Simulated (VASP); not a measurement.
# C2N (P6_3/mmc) in VASP: notebook

Runs on C2N. Level: PBE. Tasks: relaxation of cell and atoms, single point.

Everything below comes from runs of VASP 6.6.1. Logs are shortened: lines on timing, memory, paths and dates and some standing lists are left out, and cuts for length are marked.

## 1. The cell of the first run

The structure is hexagonal, space group P6_3/mmc (No. 194). Conventional cell: a = 6.123 Å, b = 6.123 Å, c = 2.495 Å, α = 90.00°, β = 90.00°, γ = 120.00°. C (site symmetry -6m2) has 2 N at 1.25 Å within 1.7 Å. C (site symmetry -3m) has 2 C at 1.25 Å within 1.7 Å. N (site symmetry -6m2) has 2 C at 1.25 Å within 1.7 Å.

The cell was generated, and may not be a known phase.

## 2. Relaxation of cell and atoms, PBE

Input file INCAR:

```
SYSTEM = C2N
PREC = Accurate
ENCUT = 600
EDIFF = 1E-7
ISMEAR = 0
SIGMA = 0.1
LREAL = .FALSE.
LASPH = .TRUE.
NELM = 100
ALGO = Normal
ISIF = 3
LWAVE = .FALSE.
LCHARG = .FALSE.
GGA = PE
IBRION = 2
NSW = 90
EDIFFG = -0.04
```

Input file KPOINTS:

```
regular mesh
0
G
  3 3 6
  0 0 0
```

Input file POSCAR:

```
C2N
1.0
    6.1227358329      0.0000000000      0.0000000000
   -3.0613679165      5.3024447720      0.0000000000
    0.0000000000      0.0000000000      2.4953105627
C N
4 2
Direct
    0.6666666667      0.3333333333      0.2500000000
    0.3333333333      0.6666666667      0.7500000000
    0.0000000000      0.0000000000      0.0000000000
    0.0000000000      0.0000000000      0.5000000000
    0.6666666667      0.3333333333      0.7500000000
    0.3333333333      0.6666666667      0.2500000000
```

Potentials or basis: VASP PAW PBE potentials, release 64 (C, N).

On the command line:

```console
$ cat potpaw_PBE.64/C/POTCAR potpaw_PBE.64/N/POTCAR > POTCAR
$ mpirun -np 1 vasp_std > vasp.out
```

OUTCAR:

```text
SYSTEM = C2N
   PREC = Accurate
   ENCUT = 600
   EDIFF = 1E-7
   ISMEAR = 0
   LREAL = .FALSE.
   LASPH = .TRUE.
   NELM = 100
   ISIF = 3
   GGA = PE
   IBRION = 2
   NSW = 90
   EDIFFG = -0.04

 ion  position               nearest neighbor table
   1  0.667  0.333  0.250-   5 1.25   5 1.25
   2  0.333  0.667  0.750-   6 1.25   6 1.25
   3  0.000  0.000  0.000-   4 1.25   4 1.25
   4  0.000  0.000  0.500-   3 1.25   3 1.25
   5  0.667  0.333  0.750-   1 1.25   1 1.25
   6  0.333  0.667  0.250-   2 1.25   2 1.25

  LATTYP: Found a hexagonal cell.
 ALAT       =     6.1227358329
 C/A-ratio  =     0.4075482972

  Lattice vectors:

 A1 = (   6.1227358329,   0.0000000000,   0.0000000000)
 A2 = (  -3.0613679165,   5.3024447720,   0.0000000000)
 A3 = (   0.0000000000,   0.0000000000,   2.4953105627)

Analysis of symmetry for initial positions (statically):
=====================================================================
 Subroutine PRICEL returns:
 Original cell was already a primitive cell.

 Routine SETGRP: Setting up the symmetry group for a
 hexagonal supercell.

 Subroutine GETGRP returns: Found 24 space group operations
 (whereof 12 operations were pure point group operations)
 out of a pool of 24 trial point group operations.

The static configuration has the point symmetry D_3d.
 The point group associated with its full space group is D_6h.

Analysis of symmetry for dynamics (positions and initial velocities):
=====================================================================
 Subroutine PRICEL returns:
 Original cell was already a primitive cell.

 Routine SETGRP: Setting up the symmetry group for a
 hexagonal supercell.

 Subroutine GETGRP returns: Found 24 space group operations
 (whereof 12 operations were pure point group operations)
 out of a pool of 24 trial point group operations.

The dynamic configuration has the point symmetry D_3d.
 The point group associated with its full space group is D_6h.

 Subroutine INISYM returns: Found 24 space group operations
 (whereof 12 operations are pure point group operations),
 and found     1 'primitive' translations

----------------------------------------------------------------------------------------

                                     Primitive cell

  volume of cell :      81.0114

  direct lattice vectors                    reciprocal lattice vectors
     6.122735833  0.000000000  0.000000000     0.163325681  0.094296126  0.000000000
[... 70 lines left out ...]
   NGXF,Y,Z  is equivalent  to a cutoff of  27.15, 27.15, 26.65 a.u.
 SYSTEM =  C2N
   PREC   = accura    normal or accurate (medium, high low for compatibility)
   ISTART =      0    job   : 0-new  1-cont  2-samecut
   ICHARG =      2    charge: 1-file 2-atom 10-const
   ISPIN  =      1    spin polarized calculation?
   LNONCOLLINEAR =      F non collinear calculations
   LSORBIT =      F    spin-orbit coupling
   LASPH  =      T    aspherical Exc in radial PAW
   ENCUT  =  600.0 eV  44.10 Ry    6.64 a.u.  12.23 12.23  4.98*2*pi/ulx,y,z
   NELM   =    100;   NELMIN=  2; NELMDL= -5     # of ELM steps
   EDIFF  = 0.1E-06   stopping-criterion for ELM
   LREAL  =      F    real-space projection
   EDIFFG = -.4E-01   stopping-criterion for IOM
   NSW    =     90    number of steps for IOM
   IBRION =      2    ionic relax: 0-MD 1-quasi-New 2-CG
   NFREE  =      1    steps in history (QN), initial steepest desc. (CG)
   ISIF   =      3    stress and relaxation
   ISYM   =      2    0-nonsym 1-usesym 2-fastsym
   POTIM  = 0.5000    time-step for ionic-motion
   TEBEG  =    0.0;   TEEND  =   0.0 temperature during run
   PSTRESS=    0.0 pullay stress
   NELECT =      26.0000    total number of electrons
   NUPDOWN=      -1.0000    fix difference up-down
   EMIN   =  10.00;   EMAX   =-10.00  energy-range for DOS
   EFERMI =   0.00;   METHOD = LEGACY
   ISMEAR =     0;   SIGMA  =   0.10  broadening in eV -4-tet -1-fermi 0-gaus
   EFERMI_NEDOS =   21; number of points for ismear=-14 and -15
   IALGO  =     38    algorithm
   IMIX   =      4    mixing-type and parameters
     AMIX     =   0.40;   BMIX     =  1.00
     AMIX_MAG =   1.60;   BMIX_MAG =  1.00
  volume/ion in A,a.u.               =      13.50        91.12
  Fermi-wavevector in a.u.,A,eV,Ry     =   1.120858  2.118114 17.093301  1.256322
  Thomas-Fermi vector in A             =   2.257507
   LORBIT       =      0    0 simple, 1 ext, 2 COOP (PROOUT), +10 PAW based schemes
   GGA     = PE    functional components
   LHFCALC =     F    Hartree Fock is set to
   AEXX    =    0.0000 exact exchange contribution
   IVDW    =     0    specifies the selected vdW correction
   LEPSILON=     F    determine dielectric tensor
   LRPA    =     F    only Hartree local field effects (RPA)
 conjugate gradient relaxation of ions
 non-spin polarized calculation
 Gauss-broadening in eV      SIGMA  =   0.10
  energy-cutoff  :      600.00
  volume of cell :       81.01
 maximum number of plane-waves:      2724
 NGX is ok and might be reduce to    50
   NGX = 25   NGY = 25   NGZ =  9

--------------------------------------- Ionic step        1  -------------------------------------------

 number of electron      26.0000004 magnetization

 Free energy of the ion-electron system (eV)
  ---------------------------------------------------
  ext. energy  EPLUGINS =         0.00000000
  ---------------------------------------------------
  free energy    TOTEN  =       -47.04652801 eV

  energy without entropy =      -47.01385370  energy(sigma->0) =      -47.03019085

------------------------ aborting loop because EDIFF is reached ----------------------------------------

  FORCE on cell =-STRESS in cart. coord.  units (eV):
  Direction    XX          YY          ZZ          XY          YZ          ZX
  --------------------------------------------------------------------------------------
  -------------------------------------------------------------------------------------
  Total        0.0755154      0.0755154      0.3584793     -0.0000000     -0.0000000      0.0000000
  in kB        1.4934823      1.4934823      7.0897082     -0.0000000     -0.0000000      0.0000000
  external PRESSURE =       3.3588910 kB  Pullay stress =       0.0000000 kB
[... 67 lines left out ...]
--------------------------------------- Ionic step        3  -------------------------------------------

 number of electron      26.0000004 magnetization

 Free energy of the ion-electron system (eV)
  ---------------------------------------------------
  ext. energy  EPLUGINS =         0.00000000
  ---------------------------------------------------
  free energy    TOTEN  =       -47.04662026 eV

  energy without entropy =      -47.01389764  energy(sigma->0) =      -47.03025895

 E-fermi :   2.4094     XC(G=0):  -8.2800

 val. band max:        2.4093241753   @ k =   0.3333   0.0000   0.3333
 cond. band min:       2.4699743002   @ k =   0.0000   0.0000   0.3333
 fundamental gap:      0.0606501249
 Fermi energy:         2.4093697747

 k-point     1 :       0.0000    0.0000    0.0000
  band No.  band energies     occupation
      1     -20.5419      2.00000
      2     -20.3974      2.00000
      3     -14.1367      2.00000
      4     -12.1108      2.00000
      5     -12.0962      2.00000
      6      -7.3110      2.00000
[... 262 lines left out ...]
  FREE ENERGIE OF THE ION-ELECTRON SYSTEM (eV)
  ---------------------------------------------------
  free  energy   TOTEN  =       -47.0466202606 eV

  energy  without entropy=      -47.0138976412  energy(sigma->0) =      -47.03025895

 reached required accuracy - stopping structural energy minimisation
```

Run time: 40 s. Hardware: 1 thread of AMD EPYC 9R45 (Zen 5), shared host; peak memory 0.18 GiB.

What came out:

- Free energy: -47.0466 eV
- Relaxed volume: 13.51 Å³/atom
- Relaxed cell: a = 6.123 Å, b = 6.123 Å, c = 2.497 Å, α = 90.00°, β = 90.00°, γ = 120.00°
- Space group after relaxing (to 0.1 Å): P6_3/mmc (No. 194)
- Energy gained by relaxing: 0.0 meV/atom
- Ionic steps: 3
- Pressure after relaxing: 0.1 GPa

Stress tensor (GPa, compression positive):
```
 0.15  0.00  0.00
 0.00  0.15  0.00
 0.00  0.00 -0.06
```

Final structure:
```yaml
crystal:
  lattice:
    - [6.12336, 0.00000, 0.00000]
    - [-3.06168, 5.30299, 0.00000]
    - [0.00000, 0.00000, 2.49653]
  atoms:
    - { symbol: C, position: [0.66667, 0.33333, 0.25000] }
    - { symbol: C, position: [0.33333, 0.66667, 0.75000] }
    - { symbol: C, position: [0.00000, 0.00000, 0.00000] }
    - { symbol: C, position: [0.00000, 0.00000, 0.50000] }
    - { symbol: N, position: [0.66667, 0.33333, 0.75000] }
    - { symbol: N, position: [0.33333, 0.66667, 0.25000] }
```

Caveat: the k points lie up to 0.42 Å⁻¹ apart in the final cell; the highest band isn't always empty, so the run may have too few bands.

[end of part 1 of 2]

Refining the calculation:

There is a warning in the output of one of the VASP runs behind these results (C2N, PBE, 3×3×6 mesh):

```
Your highest band is occupied at some k-points! Unless you are
performing a calculation for an insulator or semiconductor, without
unoccupied bands, you have included TOO FEW BANDS!! Please increase
the parameter NBANDS in file INCAR to ensure that the highest band
is unoccupied at all k-points. It is always recommended to include
a few unoccupied bands to accelerate the convergence of
molecular-dynamics runs (even for insulators or semiconductors),
since the presence of unoccupied bands improves wavefunction
prediction and helps to suppress 'band-crossings'.
```

With 17 bands the highest one wasn't always empty. A run without an empty band can't tell whether further states should be occupied, and if they should, its results are off.

The run was repeated with this line in the INCAR, and nothing else changed:

```
NBANDS = 24
```

The warning no longer appears.

|  | first run | second run |
| --- | --- | --- |
| energy per atom, σ → 0 (eV) | -7.8384 | -7.8395 |
| relaxed volume per atom (Å³) | 13.51 | 13.51 |
| relaxed length of the first cell vector (Å) | 6.123 | 6.124 |
| relaxed length of the third cell vector (Å) | 2.497 | 2.496 |

Here the values hardly move, which could only be known by checking.

Both runs used VASP 6.6.1, the later one in a build with local bug fixes. The second took 38 s on one core of an Intel Xeon 6975P-C, on a shared host.
